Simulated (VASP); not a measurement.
Here is a VASP 6.6.1 calculation.

POSCAR

```
Te2Mo
1.0
    3.5182000000      0.0000000000      0.0000000000
   -1.7591000000      3.0468505756      0.0000000000
    0.0000000000      0.0000000000     13.9736000000
Te Mo
4 2
Direct
    0.6666666667      0.3333333333      0.3790000000
    0.3333333333      0.6666666667      0.8790000000
    0.6666666667      0.3333333333      0.1210000000
    0.3333333333      0.6666666667      0.6210000000
    0.6666666667      0.3333333333      0.7500000000
    0.3333333333      0.6666666667      0.2500000000
```

INCAR.step1

```
PREC = Accurate
ENCUT = 500
EDIFF = 1E-8
ISMEAR = 0
SIGMA = 0.01
LREAL = False
LASPH = True
NELM = 100
ALGO = Normal
LWAVE = True
LCHARG = False
GGA = PE
KPAR = 4
```

The input INCAR.step2:

```
PREC = Accurate
ENCUT = 500
EDIFF = 1E-8
ISMEAR = 0
SIGMA = 0.01
LREAL = False
LASPH = True
NELM = 1
ALGO = Exact
LWAVE = True
LCHARG = False
GGA = PE
NBANDS = 446
LOPTICS = True
ISTART = 1
KPAR = 4
```

INCAR.step3

```
PREC = Accurate
ENCUT = 500
EDIFF = 1E-8
ISMEAR = 0
SIGMA = 0.01
LREAL = False
LASPH = True
ALGO = EVGW0
LWAVE = False
LCHARG = False
GGA = PE
NELMGW = 4
NBANDS = 446
ENCUTGW = 120
NOMEGA = 50
PRECFOCK = Fast
ISTART = 1
NBANDSGW = 34
KPAR = 4
```

The input KPOINTS:

```
Automatic mesh
0
Gamma
  4 4 1
```

Potentials or basis: VASP PAW PBE potentials, release 64 (Te_GW, Mo_sv_GW).

Run with:

```sh
$ cat potpaw_PBE.64/Te_GW/POTCAR potpaw_PBE.64/Mo_sv_GW/POTCAR > POTCAR
$ cp INCAR.step1 INCAR
$ mpirun -np 4 vasp_std > vasp.out
$ cp INCAR.step2 INCAR
$ mpirun -np 4 vasp_std > vasp.out
$ cp INCAR.step3 INCAR
$ mpirun -np 4 vasp_std > vasp.out
```

**Question.** What does it give for the quasiparticle gap?

**Answer.** 1.36 eV.

**Question.** Predict the least direct quasiparticle gap.

**Answer.** 1.82 eV.

**Question.** Estimate the band gap on the k mesh, mean-field level.

**Answer.** 0.94 eV, indirect (least direct gap 1.36 eV).

Quasiparticle gap after each update of the energies (eV): 1.31, 1.36, 1.36, 1.36

Caveat: the k mesh is coarse (spacing up to 0.52 Å⁻¹), so the values aren't converged; screening cutoff and mesh are small and nothing is extrapolated, so the quasiparticle values aren't converged; spin-orbit coupling is left out, which moves the levels of the heavy elements; an odd mesh through Γ misses points on the zone boundary, where band edges often lie.

A second look at the settings:

There is a warning in the output of the VASP run above:

```
Automatic setting of frequency mesh for GW failed. Frequency mesh
properly not suitable for determining QP energies. Consider
increasing number of kpoints.
```

The frequency grid, with NOMEGA = 50 and OMEGAMAX left to VASP, is too coarse for a Kohn–Sham gap of 0.94 eV. By default VASP stretches the grid to reach the deepest valence level, and Mo_sv_GW holds deep semicore states, so few points are left for the transitions near the gap. The warning speaks of k-points, but it appears when OMEGAMAX/NOMEGA is more than about half the Kohn–Sham gap, and a denser frequency grid ends it on the same k mesh.

So the calculation was run again with these lines in the INCAR, and nothing else changed:

```
NOMEGA = 96
OMEGAMAX = 30
```

The warning no longer appears. A third run, with NOMEGA = 192, tests whether that is enough.

|  | first run | second run | third run |
| --- | --- | --- | --- |
| quasiparticle gap (eV) | 1.36 | 1.24 | 1.22 |
| least direct quasiparticle gap (eV) | 1.82 | 1.68 | 1.67 |

The coarse grid made the gap 0.12 eV wider than the second run's. Refining further moves it by only 0.02 eV, so about 1.22 eV is the value to keep from these settings. The k mesh, the bands and the response cutoff are unchanged, so this says nothing about their convergence.

All runs used VASP 6.6.1, the later ones in a build with local bug fixes that don't change this comparison. The second took 119 min on one core of an Intel Xeon Platinum 8375C, on a shared host.
